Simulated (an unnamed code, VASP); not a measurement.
# Te2Mo in two plane-wave programs, part 2 of 2

One calculation is typed for both programs; each brings its own data sets and cutoff. How far apart do they land?

VASP 6.6.1 and the unnamed code.

So far: Set-up; VASP: G0W0 gap, PBE.

## 3. The unnamed code: G0W0 gap, PBE

Level of this step: the unnamed code beside VASP: G0W0 on Kohn-Sham DFT, plane waves, PBE, G0W0 (unnamed code).

The unnamed code runs on its default PAW (the set named soft_2) files.

The same cell, functional and mesh now go to the unnamed code, which takes its cutoff from its data sets.

Input file input.yaml:

```yaml
crystal:
  lattice:
    - [3.5182, 0.0, 0.0]
    - [-1.7591, 3.0468505756, 0.0]
    - [0.0, 0.0, 13.9736]
  atoms:
    - { symbol: Te, position: [0.3333333333, 0.6666666667, 0.621] }
    - { symbol: Te, position: [0.6666666667, 0.3333333333, 0.121] }
    - { symbol: Te, position: [0.3333333333, 0.6666666667, 0.879] }
    - { symbol: Te, position: [0.6666666667, 0.3333333333, 0.379] }
    - { symbol: Mo, position: [0.3333333333, 0.6666666667, 0.25] }
    - { symbol: Mo, position: [0.6666666667, 0.3333333333, 0.75] }
hamiltonian:
  xc: pbe
  pseudopotentials: { kind: paw }
kpoints:
  mp_grid: { grid: [6, 6, 1] }
scf:
  occupations: { method: fixed }
gw:
  n_empty_bands: 422
  ecut_chi: 120.0
  qp_bands: [v2, c2]
  qp_kpoints: band_edges
  screening: { model: contour_deformation }
```

Command:

```bash
$ dft run input.yaml --threads 4 --pin off --max-ram 9216MiB --backend cpu --events-out ev --progress --plain --runs-dir out
```

Numbers of over 12 decimals in the logs are rounded to 6 here.

The program printed:

```text
Engine: dft, aarch64-unknown-linux-gnu
Pseudopotentials: kind: paw
Pseudopotential: Te, paw, valence charge 16, recommended cutoff 420 eV (normal), Te.paw
Pseudopotential: Mo, paw, valence charge 14, recommended cutoff 420 eV (normal), Mo.paw
Functional definition: PBE
  parameter kappa = 0.804
  parameter beta = 0.066725
  exchange = pbe_x(kappa = kappa, mu = beta*pi^2/3)
  correlation = pbe_c(beta = beta)
Crystal: 6 atoms, lattice volume = 149.789 Å³
Basis set: ecut = 420 eV, 2909 PW (Γ)
Bands: 56, of which v1, the nominal top of the filled ones, is band 46 counted from 1 (45 counted from 0)
Symmetry: 24 space group operations
Space group: P63/mmc (ITA 194), of the structure as read, at distance tolerance 5.3e-5 Å
k-points: 7 of 36
Non-local potential: Te, projectors of the file, l = 0: 2, l = 1: 2, l = 2: 2, l = 3: 2
Non-local potential: Mo, projectors of the file, l = 0: 3, l = 1: 2, l = 2: 2, l = 3: 1
PAW form: soft (Blöchl's): semilocal exchange-correlation on the pseudo side does not see the compensation charge
PAW one-centre angular grid: Te, 590 points (default); XC on 64 Gauss nodes
PAW one-centre angular grid: Mo, 590 points (default); XC on 64 Gauss nodes
Initial density: superposition of atomic densities (neutral atoms: chi_scale 0, normalization atom), corrected by the library's trained network
Initial wavefunctions: pseudopotential atomic-orbital guess
Functional: x = pbe(κ = 0.804, μ = 0.219515), c = pbe(β = 0.066725)
SCF iter   1: F=—  HF=-37833.326276 eV  |F-HF|=—  |Δ(HF+E_count)|=         —  Δρ=4.31e-3  dr2=9.74e-3  ethr=1.77e-3  ⟨swp⟩=5.0  Hψ=1232  notcnv=0  defer=46
preconditioner: auto → Resta (q_TF=auto, 2.515 Å⁻¹)  ε∞=6.9  [insulator: Δε(μ)=0.830 eV  Ē_g=7.483 eV  n_scr=52 (ndim 8)  ℏωp=18.2 eV  f_vac=0.021  ε∞_Penn≈6.9]
SCF iter   2: F=—  HF=-37833.334417 eV  |F-HF|=—  |Δ(HF+E_count)|=   8.14e-3  Δρ=2.55e-3  dr2=3.52e-3  ethr=1.06e-5  ⟨swp⟩=2.6  Hψ=599  notcnv=0  defer=56
SCF iter   3: F=—  HF=-37833.338170 eV  |F-HF|=—  |Δ(HF+E_count)|=   3.75e-3  Δρ=1.05e-3  dr2=2.01e-3  ethr=3.82e-6  ⟨swp⟩=2.0  Hψ=483  notcnv=0  defer=56
SCF iter   4: F=—  HF=-37833.338584 eV  |F-HF|=—  |Δ(HF+E_count)|=   4.14e-4  Δρ=1.22e-4  dr2=2.12e-5  ethr=2.18e-6  ⟨swp⟩=2.0  Hψ=483  notcnv=0  defer=56
SCF iter   5: F=—  HF=-37833.338606 eV  |F-HF|=—  |Δ(HF+E_count)|=   2.20e-5  Δρ=4.77e-5  dr2=3.89e-6  ethr=2.30e-8  ⟨swp⟩=3.0  Hψ=711  notcnv=0  defer=32
SCF iter   6: F=—  HF=-37833.338612 eV  |F-HF|=—  |Δ(HF+E_count)|=   5.33e-6  Δρ=1.08e-5  dr2=2.74e-7  ethr=4.23e-9  ⟨swp⟩=2.0  Hψ=493  notcnv=0  defer=32
SCF iter   7: F=-37833.338612 eV  HF=-37833.338612 eV  |F-HF|=2.23e-9  |Δ(HF+E_count)|=   1.57e-7  Δρ=3.66e-6  dr2=3.14e-8  ethr=1.09e-10  ⟨swp⟩=10.6  Hψ=1425  notcnv=0
SCF 1 converged in 7 iterations: F = -37833.338612 eV  dr2 = 3.14e-8
  greatest PAW one-centre occupation: 0.998 electrons in one spin orbital (limit 2), on the Mo atom at site 5 (counted from 0), in its partial waves of l = 0
NSCF: frozen V_eff on 7 k-points
G₀W₀ screening: q 1/7
G₀W₀ screening: q 2/7 (q-point 6)
G₀W₀ screening: q 3/7 (q-point 2)
G₀W₀ screening: q 4/7 (q-point 3)
G₀W₀ screening: q 5/7
G₀W₀ screening: q 6/7 (q-point 4)
G₀W₀ screening: q 7/7
G₀W₀ self-energy: k 1/7
G₀W₀ self-energy: k 2/7
G₀W₀ self-energy: k 3/7
G₀W₀ self-energy: k 4/7
G₀W₀ self-energy: k 5/7
G₀W₀ self-energy: k 6/7
G₀W₀ self-energy: k 7/7
NSCF: frozen V_eff on 1 k-points
NSCF: frozen V_eff on 1 k-points
[...]
SCF converged after 7 iterations
Free energy (F): -37833.338612 eV
Harris-Foulkes:  -37833.338612 eV  (|F-HF|=2.23e-9)
Internal energy: -37833.338612 eV  (E = F + TS)
E sigma→0 (E₀):  -37833.338612 eV
Fermi energy:    12.479551 eV
--- Per-component energies (eV) ---
  E_band       = -1143.413886
  E_kinetic    = 1610.027801
  E_local      = -7395.076415  (includes V_loc(G=0)·N_el)
  E_nonlocal   = -952.579721
  E_hartree    = 4141.084535
  E_xc         = -866.186910
  E_vxc        = -877.506500  (∫ρ·V_xc dr)
  E_paw        = -25053.985686  (= ΣΔE_a)
  E_vpaw       = -1810.446764  (= ΣTr[D̂ρ^β])
  E_aug_tail   = -0.000600  (compensation charges beyond the density's cutoff)
  E_ewald      = -9316.621616
  E_smearing   = -0.000000  (= −TS)
  E_closure    = 0.000000  (closes the sum)
  Σ components = -37833.338612   (vs F -37833.338612, Δ=0.00e0)
--- Band table (eV; the first three rows and the last of 7) ---
  k-point 0: bands = [... 42 lower, 11.4670, 11.4670, 12.1565, 12.4796, 15.3837, 15.3837, 15.5168, 15.5168, ... 6 higher]
  k-point 1: bands = [... 42 lower, 11.2534, 11.4900, 12.0348, 12.1974, 14.2837, 14.5521, 14.5773, 14.8200, ... 6 higher]
  k-point 2: bands = [... 42 lower, 11.1917, 11.4120, 11.5801, 11.7259, 13.5981, 13.9752, 14.1953, 14.2091, ... 6 higher]
  k-point 6: bands = [... 42 lower, 10.6467, 10.6467, 12.1732, 12.4125, 13.4518, 13.4518, 13.6425, 14.6533, ... 6 higher]
--- G₀W₀: contour deformation, 7 samples at zero and on the imaginary axis and 1 off it, 36 q-points, 422 empty bands' worth ---
  eigenvalues of the whole cell's RPA ε∞ on this k-mesh (on a slab, of 1 + 4πα/V) = 12.9860, 19.8462, 19.8462; static W/v taken at q = 0 is 0.060039
  gw.qp_kpoints: band_edges: 7 of 7 stored k-points solved, in 1 pass; an edge of the gap read off the rows below is read off those points alone
    ik  band        ε_KS         Σx   Σc(E_QP)       V_xc       Z   E_QP_lin       E_QP  E_QP is
     0    45     12.1565   -16.3102     1.1992   -14.7047  0.7621    11.7466    11.7503  root
     0    46     12.4796   -18.8055     0.3343   -18.5187  0.7238    12.5270    12.5270  root
     0    47     15.3837   -12.6364    -4.0492   -16.8233  0.7294    15.5219    15.5214  root
     0    48     15.3837   -12.6364    -4.0492   -16.8233  0.7294    15.5219    15.5214  root
     1    45     12.0348   -18.6128     0.6435   -17.9935  0.7217    12.0591    12.0591  root
     1    46     12.1974   -16.3689     1.1103   -14.8738  0.7637    11.8096    11.8126  root
     1    47     14.2837   -13.0032    -4.0592   -17.2399  0.7241    14.4623    14.4614  root
     1    48     14.5521   -13.5437    -4.0393   -17.8597  0.7398    14.8309    14.8288  root
     2    45     11.5801   -17.8872     1.1834   -16.5572  0.7300    11.4330    11.4335  root
     2    46     11.7259   -18.2706     1.0766   -17.0952  0.7292    11.6269    11.6271  root
     2    47     13.5981   -13.9547    -4.0652   -18.3203  0.7174    13.9008    13.8984  root
     2    48     13.9752   -14.3680    -3.9026   -18.5366  0.7160    14.2433    14.2412  root
     3    45     11.8790   -16.5338     1.0739   -15.1517  0.7540    11.5686    11.5708  root
     3    46     12.1683   -17.0539     0.9731   -15.8166  0.7547    11.9027    11.9040  root
     3    47     13.7461   -16.0779    -4.1307   -20.6382  0.6993    14.1814    14.1757  root
     3    48     13.8051   -15.7969    -4.1813   -20.3868  0.7003    14.2191    14.2138  root
     4    45     11.6538   -18.9431     0.9852   -18.0145  0.7070    11.7103    11.7104  root
     4    46     11.8034   -19.1038     0.9397   -18.2044  0.7136    11.8437    11.8437  root
     4    47     13.3053   -13.0258    -3.5990   -16.8328  0.7354    13.5140    13.5132  root
     4    48     14.0490   -13.5585    -3.9838   -17.7732  0.7207    14.2814    14.2798  root
     5    45     11.9049   -17.6013     0.6762   -16.9060  0.7207    11.8858    11.8858  root
     5    46     12.0910   -18.2012     0.6264   -17.5788  0.7217    12.0950    12.0950  root
     5    47     13.5213   -14.1652    -3.8823   -18.3459  0.7179    13.8218    13.8197  root
     5    48     13.9740   -15.6926    -4.4131   -20.4916  0.6924    14.3660    14.3599  root
     6    45     12.1732   -17.8267     0.3584   -17.5280  0.7160    12.2330    12.2331  root
     6    46     12.4125   -18.5935     0.2372   -18.4555  0.7152    12.5116    12.5118  root
     6    47     13.4518   -15.3151    -3.9614   -19.6396  0.7076    13.8182    13.8150  root
     6    48     13.4518   -15.3151    -3.9614   -19.6396  0.7076    13.8182    13.8150  root
```

Elapsed: 4.4 min, on 4 threads of Arm Neoverse N1, shared host; peak memory 1.8 GiB; 17 min of CPU time.

Reading the cycles: dr2 is the Hartree energy of the density residual (eV), the measure of convergence; HF is the Harris–Foulkes estimate of the energy, which meets the free energy F at convergence.

## 4. Differences

Known differences besides the PAW data sets themselves: the two programs' PAW sets differ in cores and partial waves, which matters most in GW; the data sets hold 92 valence electrons in the unnamed code (default PAW (the set named soft_2) files) and 52 in VASP; the cutoff is 420 eV in the unnamed code and 370 eV in VASP; the unnamed code integrates over frequency by contour deformation, VASP on a grid of NOMEGA points. Total energies have different zeros and are not compared.

The two programs side by side:

```
                 quantity  unnamed  VASP  difference
G0W0 gap on the mesh (eV)    0.99  1.11       -0.12
    PBE gap under it (eV)    0.83  0.82       +0.01
```

## 5. Summary of results

| Item | Value |
| --- | --- |
| difference in G0W0 gap on the mesh (G0W0 gap, PBE) | -0.12 eV |

What this shows: The difference in G0W0 gap on the mesh is -0.12 eV (G0W0 gap, PBE), within the 0.15 eV picked in this series as the mark of a large difference. Differences of this kind measure data sets and numerical settings, not the functional's error against experiment.

## Going back to the frequency grid

The run discussed here is from an earlier part, so its input isn't shown above.

Before these numbers are used, one warning in the log of VASP's G0W0 run needs an answer:

```text
 -----------------------------------------------------------------------------
|                                                                             |
|           W    W    AA    RRRRR   N    N  II  N    N   GGGG   !!!           |
|           W    W   A  A   R    R  NN   N  II  NN   N  G    G  !!!           |
|           W    W  A    A  R    R  N N  N  II  N N  N  G       !!!           |
|           W WW W  AAAAAA  RRRRR   N  N N  II  N  N N  G  GGG   !            |
|           WW  WW  A    A  R   R   N   NN  II  N   NN  G    G                |
|           W    W  A    A  R    R  N    N  II  N    N   GGGG   !!!           |
|                                                                             |
|     Automatic setting of frequency mesh for GW failed. Frequency mesh       |
|     properly not suitable for determining QP energies. Consider             |
|     increasing number of kpoints.                                           |
|                                                                             |
 -----------------------------------------------------------------------------
```

With NOMEGA = 48 and the range left to VASP, the grid reaches 202 eV, and near 10 eV its points lie 0.77 eV apart. Its first step, 0.90 eV, is too large beside a starting gap of 0.82 eV. The warning suggests more k points, but the grid itself can be refined on the same mesh. A coarse grid also brings a wide broadening, because the default CSHIFT goes as OMEGAMAX/NOMEGA, and that shifts the quasiparticle levels.

The cure is more frequencies, with the end of the grid's dense part (OMEGAMAX) set by hand. CSHIFT is fixed as well, or the broadening would change with every grid. After a fresh ground state and empty bands, the GW step runs with these changes:

```diff
-NOMEGA = 48
+NOMEGA = 384
+MAXMEM = 1400
+OMEGAMAX = 30
+CSHIFT = 0.2
```

MAXMEM only caps each rank's memory. Started by `mpirun -np 16 vasp_std`, it gives these band edges in OUTCAR:

```text
 k-point   1 :       0.0000    0.0000    0.0000
  band No.  KS-energies  QP-energies   sigma(KS)   V_xc(KS)     V^pw_x(r,r')   Z            occupation Imag(sigma)
    ...
     26       8.1273       8.1995     -15.2270     -15.3273     -15.6014       0.7199       2.0000       0.0167
    ...
 k-point   5 :       0.1667    0.1667    0.0000
  band No.  KS-energies  QP-energies   sigma(KS)   V_xc(KS)     V^pw_x(r,r')   Z            occupation Imag(sigma)
    ...
     27       8.9477       9.1730     -13.5014     -13.8101     -10.0100       0.7297       0.0000      -0.0404
```

One finer run alone wouldn't show convergence, so it is part of a series:

| run | NOMEGA | OMEGAMAX (eV) | CSHIFT (eV) | spacing near 10 eV (eV) | grid warning | gap (eV) |
| --- | --- | --- | --- | --- | --- | --- |
| first run | 48 | default | default | 0.77 | yes | 1.106 |
| the same again | 48 | default | default | 0.77 | yes | 1.106 |
| test | 192 | 30 | 0.4 | 0.30 | no | 0.986 |
| test | 192 | 30 | 0.2 | 0.30 | no | 0.973 |
| rerun | 384 | 30 | 0.2 | 0.15 | no | 0.973 |

Doubling the grid from 192 to 384 points moves the gap by 1 meV, and the warning is gone. Halving the broadening from 0.4 to 0.2 eV moves it by 14 meV. The rerun is thus converged in the frequency integration to about 0.02 eV. Differences are taken before rounding. The first run was on 8 MPI ranks of AMD EPYC 7R43 (Zen 3), shared host. The new runs used another build of VASP 6.6.1, on 16 MPI ranks of AMD EPYC (Zen 4) in a virtual machine, shared host.

The quasiparticle gap on this mesh is 0.97 eV, not 1.11 eV: the first grid put it 0.13 eV (14 %) too high. The GW correction to the starting gap is +0.15 eV in place of +0.29 eV. Anything else that rests on VASP's first quasiparticle levels still carries the first grid's error. Convergence in the bands, the response cutoff and the k mesh is a separate matter, which this test doesn't settle.

Beside the unnamed code, whose run is unchanged:

| quantity (eV) | unnamed code | VASP, first | VASP, rerun | difference, first | difference, rerun |
| --- | --- | --- | --- | --- | --- |
| G0W0 gap | 0.99 | 1.11 | 0.97 | -0.12 | +0.01 |

The two programs' G0W0 gaps were 0.12 eV apart, and now are 0.01 eV apart. Most of the first difference came from VASP's frequency grid.

[Lines on the potential files, build, host, timing and source positions are cut from VASP's logs without a mark.]

[Logs are printed without paths, hosts, clocks, repeated set-up lines and the standing remarks that a program may print on its own settings, such as how far it seeks lower states.]

[Hosts, paths, dates, database ids (printed as entryN), source tags and the programs' standing remarks are cut or masked in the printed files.]
